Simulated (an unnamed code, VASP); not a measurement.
# One calculation of Te, two programs

File INCAR:

```
SYSTEM = Te
ALGO = Normal
EDIFF = 1E-7
EDIFFG = -0.01
ENCUT = 600
GGA = RE
IBRION = 2
ISIF = 3
ISMEAR = -1
LASPH = .TRUE.
LCHARG = .FALSE.
LREAL = .FALSE.
LWAVE = .FALSE.
NELM = 80
NSW = 80
PREC = Accurate
SIGMA = 0.1
```

Contents of KPOINTS:

```
k-points
0
G
  4 4 4
  0 0 0
```

Contents of POSCAR:

```
Te
1.0
    6.1330711348      0.0000000000      0.0000000000
    0.0000000000      6.1330711348      0.0000000000
    0.0000000000      0.0000000000      6.1330711348
Te
8
Direct
    0.0000000000      0.0000000000      0.0000000000
    0.5000000000      0.5000000000      0.5000000000
    0.2500000000      0.0000000000      0.5000000000
    0.7500000000      0.0000000000      0.5000000000
    0.5000000000      0.2500000000      0.0000000000
    0.5000000000      0.7500000000      0.0000000000
    0.0000000000      0.5000000000      0.2500000000
    0.0000000000      0.5000000000      0.7500000000
```

Input for the unnamed code:

```yaml
crystal:
  lattice:
    - [6.1330711348, 0.0, 0.0]
    - [0.0, 6.1330711348, 0.0]
    - [0.0, 0.0, 6.1330711348]
  atoms:
    - { symbol: Te, position: [0.0, 0.0, 0.0] }
    - { symbol: Te, position: [0.5, 0.5, 0.5] }
    - { symbol: Te, position: [0.25, 0.0, 0.5] }
    - { symbol: Te, position: [0.75, 0.0, 0.5] }
    - { symbol: Te, position: [0.5, 0.25, 0.0] }
    - { symbol: Te, position: [0.5, 0.75, 0.0] }
    - { symbol: Te, position: [0.0, 0.5, 0.25] }
    - { symbol: Te, position: [0.0, 0.5, 0.75] }
hamiltonian:
  xc: revpbe
  pseudopotentials:
    kind: paw
    paw:
      Te: "pseudopotentials/Te.paw"
basis:
  ecutwfc: 420
  fft_grid_basis: typed
kpoints:
  mp_grid: { grid: [4, 4, 4], shift: [0, 0, 0] }
magnetization:
  spin_polarized: false
scf:
  occupations: { method: fermi_dirac, width: 0.1 }
relax:
  max_steps: 60
  f_tol: 0.01
  cell: {}
```

Alike in both runs: task relaxation of cell and atoms; functional revPBE; k mesh 4 × 4 × 4; occupations fermi-dirac, width 0.1 eV; no spin polarisation.

|  | VASP | unnamed code |
| --- | --- | --- |
| version | VASP 6.6.1 | unnamed code |
| potentials or method | VASP PAW PBE potentials, release 64 (Te), cutoff 600 eV | plane waves (420 eV) with PAW, scalar-relativistic |
| valence electrons in the cell | 48 | 128 |

|  | VASP | unnamed code | unnamed code less VASP |
| --- | --- | --- | --- |
| relaxed volume (Å³/atom) | 29.74 | 29.80 | +0.057 |
| relaxed cell length with the largest relative difference (Å) | 6.197 | 6.201 | +0.0040 |

VASP's potentials were made for PBE, not for revPBE. VASP's potentials hold 48 valence electrons a cell and the unnamed code's 128, so a difference there can come from the potentials and not from the codes.

Spin-orbit coupling is off throughout. Noted on VASP's run: too few bands were computed for a metal, which may touch its energy and stress.

Time and hardware:

|  | unnamed code | VASP |
| --- | --- | --- |
| wall time | 8.2 s | not given |
| run on | 4 threads | 1 core |
| processor | Arm Neoverse V1 | Intel Xeon Platinum 8488C (Sapphire Rapids) |
| launch command | `dft run input.yaml --threads 4 --pin off --max-ram 8192MiB --backend cpu --events-out ev --progress --plain --runs-dir out` | `mpirun -np 1 vasp_std > vasp.out` |

Each time is that of a single run on a shared host, so it is rough. The unnamed code's time covers its whole relaxation, of 4 steps. The unnamed code was a development build. These times show the scale of the cost.

Checking the settings:

There is a warning in the output of the VASP run above:

```
Your highest band is occupied at some k-points! Unless you are
performing a calculation for an insulator or semiconductor, without
unoccupied bands, you have included TOO FEW BANDS!! Please increase
the parameter NBANDS in file INCAR to ensure that the highest band
is unoccupied at all k-points. It is always recommended to include
a few unoccupied bands to accelerate the convergence of
molecular-dynamics runs (even for insulators or semiconductors),
since the presence of unoccupied bands improves wavefunction
prediction and helps to suppress 'band-crossings'.
```

With 29 bands the highest one wasn't always empty. A run without an empty band can't tell whether further states should be occupied, and if they should, its results are off.

The run was repeated with this line in the INCAR, and nothing else changed:

```
NBANDS = 41
```

The warning no longer appears.

|  | first run | second run |
| --- | --- | --- |
| energy per atom, σ → 0 (eV) | -2.3211 | -2.3248 |
| relaxed volume per atom (Å³) | 29.74 | 29.71 |
| relaxed length of the first cell vector (Å) | 6.197 | 6.194 |

With the change the energy per atom falls by 0.0037 eV. As far as this setting goes, the second run's values are the better ones. The other settings and the input cell are as before, and weren't tested.

Both runs used VASP 6.6.1, the later one in a build with local bug fixes that don't change this comparison.
